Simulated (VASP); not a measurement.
# Ho3O (Pm-3m) in VASP: notebook

Ho3O is run at these levels: PBE; tasks: relaxation of cell and atoms, single point.

Everything below comes from runs of VASP 6.6.1. Logs are shortened: lines on timing, memory, paths and dates and some standing lists are left out, and cuts for length are marked.

## (1) The cell of the first run

The structure is cubic, space group Pm-3m (No. 221). The conventional cell has a = 4.568 Å, b = 4.568 Å, c = 4.568 Å, α = 90.00°, β = 90.00°, γ = 90.00°. Within 4.2 Å of Ho (site symmetry 4/mmm) lie 8 Ho at 3.23 Å and 4 O at 3.23 Å. Within 4.2 Å of O (site symmetry m-3m) lie 12 Ho at 3.23 Å.

The cell was generated, and may not be a known phase.

## (2) Relaxation of cell and atoms, PBE

The input, INCAR:

```
ALGO = Normal
EDIFF = 1E-7
EDIFFG = -0.01
ENCUT = 600
GGA = PE
GGA_COMPAT = False
IBRION = 2
ISIF = 3
ISMEAR = 0
LASPH = True
LCHARG = False
LMAXMIX = 6
LREAL = False
LWAVE = False
NELM = 200
NELMIN = 4
NSW = 100
PREC = Accurate
SIGMA = 0.1
```

The input, KPOINTS:

```
k-points
0
Gamma
  10 10 10
```

The input, POSCAR:

```
Ho3O
1.0
    4.5679826459      0.0000000000      0.0000000000
    0.0000000000      4.5679826459      0.0000000000
    0.0000000000      0.0000000000      4.5679826459
Ho O
3 1
Direct
    0.5000000000      0.0000000000      0.0000000000
    0.0000000000      0.5000000000      0.0000000000
    0.0000000000      0.0000000000      0.5000000000
    0.5000000000      0.5000000000      0.5000000000
```

Potentials or basis: VASP PAW PBE potentials, release 64 (Ho_3, O), 4f in core.

Run with:

```bash
$ cat potpaw_PBE.64/Ho_3/POTCAR potpaw_PBE.64/O/POTCAR > POTCAR
$ mpirun -np 1 vasp_std > vasp.out
```

OUTCAR:

```text
EDIFF = 1E-7
   EDIFFG = -0.01
   ENCUT = 600
   GGA = PE
   IBRION = 2
   ISIF = 3
   ISMEAR = 0
   LASPH = True
   LREAL = False
   NELM = 200
   NELMIN = 4
   NSW = 100
   PREC = Accurate

 ion  position               nearest neighbor table
   1  0.500  0.000  0.000-   2 3.23   3 3.23   3 3.23   2 3.23   2 3.23   3 3.23   3 3.23   2 3.23

   2  0.000  0.500  0.000-   1 3.23   3 3.23   3 3.23   1 3.23   3 3.23   3 3.23   1 3.23   1 3.23

   3  0.000  0.000  0.500-   1 3.23   2 3.23   1 3.23   2 3.23   2 3.23   2 3.23   1 3.23   1 3.23

   4  0.500  0.500  0.500-

  LATTYP: Found a simple cubic cell.
 ALAT       =     4.5679826459

  Lattice vectors:

 A1 = (   4.5679826459,   0.0000000000,   0.0000000000)
 A2 = (   0.0000000000,   4.5679826459,   0.0000000000)
 A3 = (   0.0000000000,   0.0000000000,   4.5679826459)

Analysis of symmetry for initial positions (statically):
=====================================================================
 Subroutine PRICEL returns:
 Original cell was already a primitive cell.

 Routine SETGRP: Setting up the symmetry group for a
 simple cubic supercell.

 Subroutine GETGRP returns: Found 48 space group operations
 (whereof 48 operations were pure point group operations)
 out of a pool of 48 trial point group operations.

The static configuration has the point symmetry O_h .

Analysis of symmetry for dynamics (positions and initial velocities):
=====================================================================
 Subroutine PRICEL returns:
 Original cell was already a primitive cell.

 Routine SETGRP: Setting up the symmetry group for a
 simple cubic supercell.

 Subroutine GETGRP returns: Found 48 space group operations
 (whereof 48 operations were pure point group operations)
 out of a pool of 48 trial point group operations.

The dynamic configuration has the point symmetry O_h .

 Subroutine INISYM returns: Found 48 space group operations
 (whereof 48 operations are pure point group operations),
 and found     1 'primitive' translations

----------------------------------------------------------------------------------------

                                     Primitive cell
[... 153 lines left out ...]
  in kB       -1.3835693     -1.3835693     -1.3835693      0.0000000      0.0000000      0.0000000
  external PRESSURE =      -1.3835693 kB  Pullay stress =       0.0000000 kB

 VOLUME and BASIS-vectors are now :
 -----------------------------------------------------------------------------
  energy-cutoff  :      600.00
  volume of cell :       95.32
      direct lattice vectors                 reciprocal lattice vectors
     4.567982646  0.000000000  0.000000000     0.218915017  0.000000000  0.000000000
     0.000000000  4.567982646  0.000000000     0.000000000  0.218915017  0.000000000
     0.000000000  0.000000000  4.567982646     0.000000000  0.000000000  0.218915017

 POSITION                                       TOTAL-FORCE (eV/Angst)
 -----------------------------------------------------------------------------------
      2.28399      0.00000      0.00000         0.000000      0.000000      0.000000
      0.00000      2.28399      0.00000         0.000000      0.000000      0.000000
      0.00000      0.00000      2.28399         0.000000      0.000000      0.000000
      2.28399      2.28399      2.28399         0.000000      0.000000      0.000000
 -----------------------------------------------------------------------------------
    total drift:                                0.000000      0.000000     -0.000000

  FREE ENERGIE OF THE ION-ELECTRON SYSTEM (eV)
  ---------------------------------------------------
  free  energy   TOTEN  =       -18.0248986001 eV

  energy  without entropy=      -18.0007705103  energy(sigma->0) =      -18.01283456

--------------------------------------- Ionic step        2  -------------------------------------------

 number of electron      32.9999999 magnetization

 Free energy of the ion-electron system (eV)
  ---------------------------------------------------
  ext. energy  EPLUGINS =         0.00000000
  ---------------------------------------------------
  free energy    TOTEN  =       -18.02509491 eV

  energy without entropy =      -18.00118073  energy(sigma->0) =      -18.01313782

 E-fermi :   3.3649     XC(G=0): -10.1922

 val. band max:        3.3486252232   @ k =   0.5000   0.2000   0.1000
 cond. band min:       3.3656461123   @ k =   0.4000   0.2000   0.2000
 fundamental gap:      0.0170208891
 Fermi energy:         3.3649167390

 k-point     1 :       0.0000    0.0000    0.0000
  band No.  band energies     occupation
      1     -21.1452      2.00000
      2     -21.1452      2.00000
      3     -21.1452      2.00000
      4     -20.6198      2.00000
      5     -20.6198      2.00000
      6     -20.6198      2.00000
[... 541 lines left out ...]
     19       3.7147      0.00000
     20       3.8451      0.00000

 [... further k-points ...]

------------------------ aborting loop because EDIFF is reached ----------------------------------------

  FORCE on cell =-STRESS in cart. coord.  units (eV):
  Direction    XX          YY          ZZ          XY          YZ          ZX
  --------------------------------------------------------------------------------------
  -------------------------------------------------------------------------------------
  Total       -0.0305746     -0.0305746     -0.0305746      0.0000000      0.0000000     -0.0000000
  in kB       -0.5154571     -0.5154571     -0.5154571      0.0000000      0.0000000     -0.0000000
  external PRESSURE =      -0.5154571 kB  Pullay stress =       0.0000000 kB

 VOLUME and BASIS-vectors are now :
 -----------------------------------------------------------------------------
  energy-cutoff  :      600.00
  volume of cell :       95.03
      direct lattice vectors                 reciprocal lattice vectors
     4.563447834 -0.000000000  0.000000000     0.219132559 -0.000000000 -0.000000000
     0.000000000  4.563447834 -0.000000000     0.000000000  0.219132559 -0.000000000
     0.000000000  0.000000000  4.563447834    -0.000000000  0.000000000  0.219132559

 POSITION                                       TOTAL-FORCE (eV/Angst)
 -----------------------------------------------------------------------------------
      2.28172     -0.00000      0.00000        -0.000000     -0.000000      0.000000
      0.00000      2.28172     -0.00000        -0.000000     -0.000000      0.000000
      0.00000      0.00000      2.28172        -0.000000      0.000000      0.000000
      2.28172      2.28172      2.28172         0.000000      0.000000      0.000000
 -----------------------------------------------------------------------------------
    total drift:                                0.000000      0.000000     -0.000000

  FREE ENERGIE OF THE ION-ELECTRON SYSTEM (eV)
  ---------------------------------------------------
  free  energy   TOTEN  =       -18.0250949116 eV

  energy  without entropy=      -18.0011807258  energy(sigma->0) =      -18.01313782

 reached required accuracy - stopping structural energy minimisation
```

OSZICAR:

```text
N       E                     dE             d eps       ncg     rms          rms(c)
DAV:   1     0.349283351925E+03    0.34928E+03   -0.14646E+04  2440   0.172E+03
DAV:   2     0.271126697658E+02   -0.32217E+03   -0.31776E+03  3292   0.822E+02
DAV:   3    -0.140728049613E+02   -0.41185E+02   -0.39094E+02  3800   0.208E+02
[... 17 lines left out ...]
DAV:   4    -0.180250864430E+02    0.15909E-03   -0.70829E-04  3288   0.254E-01    0.222E-02
DAV:   5    -0.180250924224E+02   -0.59794E-05   -0.56685E-05  3940   0.775E-02    0.154E-02
DAV:   6    -0.180250956056E+02   -0.31832E-05   -0.11104E-05  3988   0.301E-02    0.713E-03
DAV:   7    -0.180250949851E+02    0.62044E-06   -0.40740E-06  3040   0.107E-02    0.252E-03
DAV:   8    -0.180250949116E+02    0.73487E-07   -0.13615E-07  1796   0.553E-03
   2 F= -.18025095E+02 E0= -.18013138E+02  d E =-.196312E-03
```

CONTCAR:

```text
Ho3O
   1.00000000000000
     4.5634478335506952   -0.0000000000000000    0.0000000000000000
     0.0000000000000000    4.5634478335506952   -0.0000000000000000
     0.0000000000000000    0.0000000000000000    4.5634478335506952
  Ho              O
     3     1
Direct
     0.5000000000000000    0.0000000000000000    0.0000000000000000
     0.0000000000000000    0.5000000000000000    0.0000000000000000
     0.0000000000000000    0.0000000000000000    0.5000000000000000
     0.5000000000000000    0.5000000000000000    0.5000000000000000

  0.00000000E+00  0.00000000E+00  0.00000000E+00
  0.00000000E+00  0.00000000E+00  0.00000000E+00
  0.00000000E+00  0.00000000E+00  0.00000000E+00
  0.00000000E+00  0.00000000E+00  0.00000000E+00
```

Wall time 100 s (1 thread of AMD EPYC 9R45 (Zen 5), shared host); peak memory 0.26 GiB.

Results:

- Free energy: -18.0251 eV
- Relaxed volume: 23.76 Å³/atom
- Relaxed cell: a = 4.563 Å, b = 4.563 Å, c = 4.563 Å, α = 90.00°, β = 90.00°, γ = 90.00°
- Space group after relaxing (to 0.1 Å): Pm-3m (No. 221)
- Energy gained by relaxing: 0.0 meV/atom
- Ionic steps: 2
- Pressure after relaxing: -0.1 GPa

Step by step:
```csv
step,energy change (eV),largest force (eV/Å),pressure (GPa),volume (Å³)
1,0.0000,0.0000,-0.14,95.32
2,-0.0002,0.0000,-0.05,95.03
```

Final structure:
```
CELL_PARAMETERS angstrom
4.56345 0.00000 0.00000
0.00000 4.56345 0.00000
0.00000 0.00000 4.56345
ATOMIC_POSITIONS crystal
Ho 0.50000 0.00000 0.00000
Ho 0.00000 0.50000 0.00000
Ho 0.00000 0.00000 0.50000
O 0.50000 0.50000 0.50000
```

Caveat: the highest band isn't always empty, so the run may have too few bands; spin-orbit coupling is left out, which moves the levels of the heavy elements; the 4f electrons are frozen in the core, so they carry no moment and show no levels; the run has no spin polarisation. Spin polarisation is off, so any magnetic state and its effect on volume and gap are missing.

## (3) Single point, PBE

This run uses another cell than the first one, of 23.52 Å³/atom.

The input, INCAR:

```
PREC = Accurate ; ENCUT = 800
EDIFF = 1E-6 ; ISMEAR = 0
SIGMA = 0.1 ; LREAL = F
LASPH = T ; NELM = 300
ALGO = All ; ISIF = 2
LWAVE = F ; LCHARG = F
GGA = PE ; NBANDS = 42
GGA_COMPAT = F ; LMAXMIX = 6
ISEARCH = 1 ; KPAR = 4
```

The input, KPOINTS:

```
Automatic mesh
0
Gamma
  10 10 10
```

The input, POSCAR:

```
Ho3O
1.0
    4.5478408019      0.0000000000      0.0000000000
    0.0000000000      4.5478408019      0.0000000000
    0.0000000000      0.0000000000      4.5478408019
Ho O
3 1
Direct
    0.5000000000      0.0000000000      0.0000000000
    0.0000000000      0.5000000000      0.0000000000
    0.0000000000      0.0000000000      0.5000000000
    0.5000000000      0.5000000000      0.5000000000
```

Potentials or basis: VASP PAW PBE potentials, release 64 (Ho, O).

Run with:

```bash
$ cat potpaw_PBE.64/Ho/POTCAR potpaw_PBE.64/O/POTCAR > POTCAR
$ mpirun -np 4 vasp_std > vasp.out
```

OUTCAR:

```text
PREC = Accurate
   ENCUT = 800
   EDIFF = 1E-6
   ISMEAR = 0
   LREAL = F
   LASPH = T
   NELM = 300
   ISIF = 2
   GGA = PE

 ion  position               nearest neighbor table
   1  0.500  0.000  0.000-   2 3.22   3 3.22   3 3.22   2 3.22   2 3.22   3 3.22   3 3.22   2 3.22

   2  0.000  0.500  0.000-   1 3.22   3 3.22   3 3.22   1 3.22   3 3.22   3 3.22   1 3.22   1 3.22

   3  0.000  0.000  0.500-   1 3.22   2 3.22   1 3.22   2 3.22   2 3.22   2 3.22   1 3.22   1 3.22

   4  0.500  0.500  0.500-

  LATTYP: Found a simple cubic cell.
 ALAT       =     4.5478408019

  Lattice vectors:

 A1 = (   4.5478408019,   0.0000000000,   0.0000000000)
 A2 = (   0.0000000000,   4.5478408019,   0.0000000000)
 A3 = (   0.0000000000,   0.0000000000,   4.5478408019)

Analysis of symmetry for initial positions (statically):
=====================================================================
 Subroutine PRICEL returns:
 Original cell was already a primitive cell.

 Routine SETGRP: Setting up the symmetry group for a
 simple cubic supercell.

 Subroutine GETGRP returns: Found 48 space group operations
 (whereof 48 operations were pure point group operations)
 out of a pool of 48 trial point group operations.

The static configuration has the point symmetry O_h .

Analysis of symmetry for dynamics (positions and initial velocities):
=====================================================================
 Subroutine PRICEL returns:
 Original cell was already a primitive cell.

 Routine SETGRP: Setting up the symmetry group for a
 simple cubic supercell.

 Subroutine GETGRP returns: Found 48 space group operations
 (whereof 48 operations were pure point group operations)
 out of a pool of 48 trial point group operations.
[... 119 lines left out ...]
   EFERMI =   0.00;   METHOD = LEGACY
   ISMEAR =     0;   SIGMA  =   0.10  broadening in eV -4-tet -1-fermi 0-gaus
   EFERMI_NEDOS =   21; number of points for ismear=-14 and -15
   IALGO  =     58    algorithm
   IMIX   =      4    mixing-type and parameters
     AMIX     =   0.40;   BMIX     =  1.00
     AMIX_MAG =   1.60;   BMIX_MAG =  1.00
  volume/ion in A,a.u.               =      23.52       158.69
  Fermi-wavevector in a.u.,A,eV,Ry     =   1.476452  2.790089 29.659475  2.179910
  Thomas-Fermi vector in A             =   2.590977
   LORBIT       =      0    0 simple, 1 ext, 2 COOP (PROOUT), +10 PAW based schemes
   GGA     = PE    functional components
   LHFCALC =     F    Hartree Fock is set to
   AEXX    =    0.0000 exact exchange contribution
   IVDW    =     0    specifies the selected vdW correction
   LEPSILON=     F    determine dielectric tensor
   LRPA    =     F    only Hartree local field effects (RPA)
 non-spin polarized calculation
 Gauss-broadening in eV      SIGMA  =   0.10
  energy-cutoff  :      800.00
  volume of cell :       94.06
 maximum number of plane-waves:      4945
 NGX is ok and might be reduce to    42

 number of electron      69.0000011 magnetization

 Free energy of the ion-electron system (eV)
  ---------------------------------------------------
  ext. energy  EPLUGINS =         0.00000000
  ---------------------------------------------------
  free energy    TOTEN  =       -17.66017564 eV

  energy without entropy =      -17.18868466  energy(sigma->0) =      -17.42443015

 E-fermi :   2.9404     XC(G=0): -10.4550

 val. band max:        2.9429278606   @ k =   0.1000   0.1000   0.0000
 cond. band min:       2.9430272571   @ k =   0.4000   0.4000   0.3000
 fundamental gap:      0.0000993965
 Fermi energy:         2.9403566381

 k-point     1 :       0.0000    0.0000    0.0000
  band No.  band energies     occupation
      1     -43.8183      2.00000
      2     -43.6358      2.00000
      3     -43.6358      2.00000
      4     -19.7126      2.00000
      5     -19.7126      2.00000
      6     -19.7126      2.00000
[... 1069 lines left out ...]
     41       3.5525      0.00000
     42       3.5664      0.00000

 [... further k-points ...]

------------------------ aborting loop because EDIFF is reached ----------------------------------------

  FORCE on cell =-STRESS in cart. coord.  units (eV):
  Direction    XX          YY          ZZ          XY          YZ          ZX
  --------------------------------------------------------------------------------------
  -------------------------------------------------------------------------------------
  Total       -1.6995438     -1.6995438     -1.6995438      0.0000000      0.0000000      0.0000000
  in kB      -28.9485741    -28.9485741    -28.9485741      0.0000000      0.0000000      0.0000000
  external PRESSURE =     -28.9485741 kB  Pullay stress =       0.0000000 kB

 VOLUME and BASIS-vectors are now :
 -----------------------------------------------------------------------------
  energy-cutoff  :      800.00
  volume of cell :       94.06
      direct lattice vectors                 reciprocal lattice vectors
     4.547840802  0.000000000  0.000000000     0.219884566  0.000000000  0.000000000
     0.000000000  4.547840802  0.000000000     0.000000000  0.219884566  0.000000000
     0.000000000  0.000000000  4.547840802     0.000000000  0.000000000  0.219884566

 POSITION                                       TOTAL-FORCE (eV/Angst)
 -----------------------------------------------------------------------------------
      2.27392      0.00000      0.00000         0.000000      0.000000      0.000000
      0.00000      2.27392      0.00000         0.000000      0.000000      0.000000
      0.00000      0.00000      2.27392         0.000000      0.000000      0.000000
      2.27392      2.27392      2.27392         0.000000      0.000000      0.000000
 -----------------------------------------------------------------------------------
    total drift:                                0.000000      0.000000     -0.000000

  FREE ENERGIE OF THE ION-ELECTRON SYSTEM (eV)
  ---------------------------------------------------
  free  energy   TOTEN  =       -17.6601756410 eV

  energy  without entropy=      -17.1886908203  energy(sigma->0) =      -17.42443323
```

OSZICAR:

```text
N       E                     dE             d eps       ncg     rms           ort
DAV:   1     0.745544899979E+03    0.74554E+03   -0.30394E+04  2352   0.129E+04
DAV:   2     0.194317172536E+03   -0.55123E+03   -0.51300E+03  2352   0.124E+03
DAV:   3     0.189100152830E+02   -0.17541E+03   -0.16997E+03  2352   0.362E+02
[... lines left out ...]
CGA: 116    -0.176601707570E+02   -0.26132E-05   -0.24824E-05  2352   0.119E-04  -0.256E-05
 trl 117    -0.176601717940E+02   -0.10370E-05   -0.11216E-05  2352   0.111E-04  -0.285E-05
CGA: 118    -0.176601717720E+02   -0.10150E-05   -0.11216E-05  2352   0.159E-04   0.591E-06
CGA: 119    -0.176601747830E+02   -0.30110E-05   -0.31433E-05  2352   0.259E-04  -0.153E-05
CGA: 120    -0.176601756410E+02   -0.85800E-06   -0.96535E-06  2352   0.107E-04   0.163E-05
   1 F= -.17660176E+02 E0= -.17424433E+02  d E =-.471485E+00
```

stdout:

```text
POSCAR found type information on POSCAR HoO
 POSCAR found :  2 types and       4 ions
 scaLAPACK will be used
 LDA part: xc-table for (Slater+PW92), standard interpolation
 POSCAR, INCAR and KPOINTS ok, starting setup
[... 100 lines left out ...]
 gam= 2.026 trial= 0.303  step=  0.1844 mean=  0.3030
 gam= 0.468 g(H,U,f)=  0.111E-02 0.150E-03 0.599E-04 ort(H,U,f) = 0.418E-03-0.301E-03-0.120E-03
 gam= 0.468 trial= 0.291  step=  0.7751 mean=  0.2912
 gam= 1.278 g(H,U,f)=  0.120E-02 0.451E-03 0.307E-04 ort(H,U,f) = 0.188E-03-0.170E-03-0.334E-05
 gam= 1.278 trial= 0.340  step=  0.1953 mean=  0.3396
 gam= 1.306 g(H,U,f)=  0.136E-02 0.751E-03 0.880E-04 ort(H,U,f) = 0.513E-03-0.468E-03-0.631E-04
 gam= 1.306 trial= 0.325  step=  0.4395 mean=  0.3251
 gam= 0.57
```

Wall time 11 min (4 MPI ranks of Intel Xeon Platinum 8259CL at 2.50GHz (Skylake/Cascade Lake), shared host); peak memory 0.88 GiB.

Results:

```
Free energy            : -17.6602 eV
Pressure               : -2.9 GPa
Band gap on the k mesh : zero (an odd number of electrons rules out a gap without spin polarisation)
```

Levels at points of the mesh, in eV from the Fermi level:
```tsv
k point	band 32	band 33	band 34	band 35	band 36	band 37	band 38	band 39
(0.00, 0.00, 0.00)	-0.03	-0.02	-0.02	-0.01	0.00	0.00	0.02	0.03
(0.50, 0.00, 0.00)	-0.08	-0.04	-0.04	-0.04	-0.01	-0.01	-0.01	0.03
(0.50, 0.50, 0.00)	-0.10	-0.01	0.01	0.01	0.05	0.06	0.20	0.62
(0.50, 0.50, 0.50)	0.00	0.00	0.00	0.03	0.03	0.06	0.06	0.06
```

Caveat: spin-orbit coupling is left out, which moves the levels of the heavy elements; the run has no spin polarisation; semilocal functionals describe open f shells poorly, which spoils levels, moments and volumes. Spin polarisation is off, so any magnetic state and its effect on volume and gap are missing.

A closer look at the VASP input:

There is a warning in the output of one of the VASP runs behind these results (Ho3O, PBE, 10×10×10 mesh):

```
Your highest band is occupied at some k-points! Unless you are
performing a calculation for an insulator or semiconductor, without
unoccupied bands, you have included TOO FEW BANDS!! Please increase
the parameter NBANDS in file INCAR to ensure that the highest band
is unoccupied at all k-points. It is always recommended to include
a few unoccupied bands to accelerate the convergence of
molecular-dynamics runs (even for insulators or semiconductors),
since the presence of unoccupied bands improves wavefunction
prediction and helps to suppress 'band-crossings'.
```

With 20 bands the highest one wasn't always empty. A run without an empty band can't tell whether further states should be occupied, and if they should, its results are off.

So the calculation was run again with this line in the INCAR, all else as before:

```
NBANDS = 28
```

The warning no longer appears.

|  | first run | second run |
| --- | --- | --- |
| energy per atom, σ → 0 (eV) | -4.5033 | -4.5033 |
| relaxed volume per atom (Å³) | 23.76 | 23.74 |
| relaxed length of the first cell vector (Å) | 4.563 | 4.562 |

Here the values hardly move, which could only be known by checking.

Both runs used VASP 6.6.1, the later one in a build with local bug fixes. The second took 156 s on one core of an Intel Xeon 6975P-C, on a shared host.
